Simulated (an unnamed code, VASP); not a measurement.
# How long does G₀W₀+BSE@PBE take for GaN?

The system is a crystal of composition GaN. A run at the G₀W₀+BSE@PBE level (2 atoms, 7×7×7 k mesh) needed 12 min in VASP, with 1 MPI rank on an Intel Xeon 6975P-C (Granite Rapids).

Cell: 2 atoms, space group Fm-3m, edges of 3.020 Å, angles of 60°, 9.74 Å³ per atom. Single points, run with VASP 6.6.1. Settings: no spin polarisation.

| Method | Basis | k mesh | Gap (eV) | Lowest direct exciton (eV) | Pressure (GPa) | Wall time | Hardware | Notes |
| --- | --- | --- | --- | --- | --- | --- | --- | --- |
| PBEsol | PAW (Ga_d, N), 520 eV | 11×11×11 | 0.46 | – | −7.2 | 8.2 s | 1 MPI rank, Intel Xeon Platinum 8488C (Sapphire Rapids) |  |
| revPBE | PAW (Ga_d, N), 520 eV | 11×11×11 | 0.61 | – | 3.8 | 9.7 s | 1 MPI rank, Intel Xeon Platinum 8488C (Sapphire Rapids) |  |
| r²SCAN | PAW (Ga_d, N), 520 eV | 11×11×11 | 1.04 | – | −7.4 | 34 s | 1 MPI rank, Intel Xeon Platinum 8488C (Sapphire Rapids) |  |
| B3LYP | PAW (Ga_d, N), 520 eV | 6×6×6 | 1.84 | – | −1.0 | 18 min | 1 MPI rank, Intel Xeon Platinum 8259CL (Cascade Lake) |  |
| HSE06 | PAW (Ga_d, N), 520 eV | 8×8×8 | 1.65 | – | −8.9 | 53 min | 2 MPI ranks, Intel Xeon Platinum 8259CL (Cascade Lake) |  |
| PBE0 | PAW (Ga_d, N), 520 eV | 6×6×6 | 2.33 | – | −9.3 | 37 min | 1 MPI rank, Intel Xeon Platinum 8259CL (Cascade Lake) | also fields on a grid |
| G₀W₀@PBE | PAW (Ga_d_GW, N_GW), 450 eV | 6×6×6 | 1.22 | – | – | 6.5 min | 1 MPI rank, Intel Xeon 6975P-C (Granite Rapids) | 173 bands; screening to 240 eV; PRECFOCK = Fast |
| evGW₀@B3LYP | PAW (Ga_d_GW, N_GW), 500 eV | 4×4×4 | 1.81 | – | – | 2.7 min | 4 MPI ranks, Intel Xeon 6975P-C (Granite Rapids) | 132 bands; screening to 200 eV; 4 iterations; PRECFOCK = Fast |
| evGW₀@HSE06 | PAW (Ga_d_GW, N_GW), 500 eV | 4×4×4 | 1.99 | – | – | 2.6 min | 4 MPI ranks, Intel Xeon 6975P-C (Granite Rapids) | 132 bands; screening to 200 eV; 4 iterations; PRECFOCK = Fast |
| G₀W₀+BSE@PBE | PAW (Ga_d_GW, N_GW), 500 eV | 7×7×7 | 1.60 | 3.05 | – | 12 min | 1 MPI rank, Intel Xeon 6975P-C (Granite Rapids) | 67 bands; screening to 120 eV; BSE over 3 filled and 6 empty bands; PRECFOCK = Fast in GW |

At the same numerical settings on the same kind of machine, r²SCAN took about 4.1 times as long as PBEsol. No ratio to PBEsol is drawn for the other higher levels, since the runs differ in hardware and settings. From PBEsol to r²SCAN the gap goes from 0.46 to 1.04 eV. The 1.22 eV of G₀W₀@PBE is a quasiparticle gap; its starting point has 0.37 eV. The exciton of G₀W₀+BSE@PBE is to be compared with that run's direct quasiparticle gap of 3.30 eV. The times of r²SCAN, B3LYP, HSE06 and PBE0 include a first step with PBE, which took 7.2 s, 4.8 s, 5.8 s and 9.4 s. Of the 12 min for G₀W₀+BSE@PBE, the GW step itself took 6.4 min and the BSE step took 4.9 min. A busy host probably lengthened the run of evGW₀@HSE06.

The starting cell is the same as above. Relaxations of cell and atoms, computed with the unnamed code. Settings: no spin polarisation.

| Method | Basis | k mesh | Relaxed volume (Å³/atom) | Gap (eV) | Hardware |
| --- | --- | --- | --- | --- | --- |
| PBE | PAW, 420 eV | 11×11×11 | 9.72 | 0.56 | 2 threads, Arm Neoverse V2 |
| r²SCAN | PAW (an earlier set), 500 eV | 8×8×8 | 9.37 | 1.21 | 2 threads, Intel Xeon Platinum 8488C (Sapphire Rapids) |
| HF | PAW, 420 eV | 6×6×6 | 9.26 | 9.65 | 1 × NVIDIA H100 + 2 threads, AMD EPYC 7R13 (Zen 3) |
| B3LYP | PAW, 420 eV | 6×6×6 | 9.63 | 1.87 | 1 × NVIDIA H100 + 2 threads, AMD EPYC 7R13 (Zen 3) |

No ratio to PBE is drawn for r²SCAN or B3LYP, since the runs differ in hardware and settings.

Another cell: 2 atoms, space group Fm-3m, edges of 2.982 Å, angles of 60°, 9.37 Å³ per atom. Single points, computed with the unnamed code.

| Method | Basis | k mesh | Gap (eV) | Pressure (GPa) | Hardware | Notes |
| --- | --- | --- | --- | --- | --- | --- |
| PBE | PAW, 420 eV | 8×8×8 | 0.66 | 8.2 | 4 threads, Arm Neoverse N1 | no spin polarisation; also forces, stress and fields on a grid |
| r²SCAN+SOC | fully relativistic PAW, 500 eV | 10×10×10 | 1.20 | 0.0 | 1 × NVIDIA H100 + 2 threads, AMD EPYC 7R13 (Zen 3) | noncollinear spin; also forces, stress, bands on a path and fields on a grid |
| G₀W₀@PBE | PAW, 420 eV | 6×6×6 | 1.34 | – | 1 × NVIDIA H100 + 2 threads, AMD EPYC 7R13 (Zen 3) | 199 empty bands; screening to 260 eV; contour deformation; no spin polarisation |

No ratio to PBE is drawn for r²SCAN+SOC or G₀W₀@PBE, since the runs differ in hardware and settings. The 1.34 eV of G₀W₀@PBE is a quasiparticle gap; its starting point has 0.63 eV.

Each step of the G₀W₀+BSE@PBE run was launched with `mpirun -np 1 vasp_std > vasp.out`.

Times are wall-clock times, each measured once on a shared host, where other jobs can slow it. The unnamed code was a development build of December 2026. Gaps are read on the k mesh, which can miss the band edges. The results hold for the settings shown, and need not be converged.

A second look at the settings:

There is a warning in the output of one of the VASP runs behind these results (GaN, GW on PBE, 6×6×6 mesh):

```
Automatic setting of frequency mesh for GW failed. Frequency mesh
properly not suitable for determining QP energies. Consider
increasing number of kpoints.
```

The frequency grid, with NOMEGA = 50 and OMEGAMAX left to VASP, is too coarse for a Kohn–Sham gap of 0.37 eV. The warning speaks of k-points, but it appears when OMEGAMAX/NOMEGA is more than about half the Kohn–Sham gap, and a denser frequency grid ends it on the same k mesh.

The run was repeated with these lines in the INCAR, all else as before:

```
NOMEGA = 176
OMEGAMAX = 30
```

The warning no longer appears. A third run, with NOMEGA = 272, tests whether that is enough.

|  | first run | second run | third run |
| --- | --- | --- | --- |
| quasiparticle gap (eV) | 1.22 | 1.23 | 1.22 |
| least direct quasiparticle gap (eV) | 3.30 | 3.27 | 3.26 |

Here the coarse grid did little harm: the three values of the gap lie within 0.01 eV, and those of the direct gap within 0.04 eV. That could only be known by checking. The k mesh, the bands and the response cutoff are unchanged, so this says nothing about their convergence.

All runs used VASP 6.6.1, the later ones in a build with local bug fixes that don't change this comparison. The second took 14 min on one core of an Intel Xeon Platinum 8375C, on a shared host.

One of the unnamed-code runs was started with `dft run input.yaml --threads 2 --pin off --max-ram 5632MiB --backend cpu --events-out ev --progress --plain --runs-dir out`.
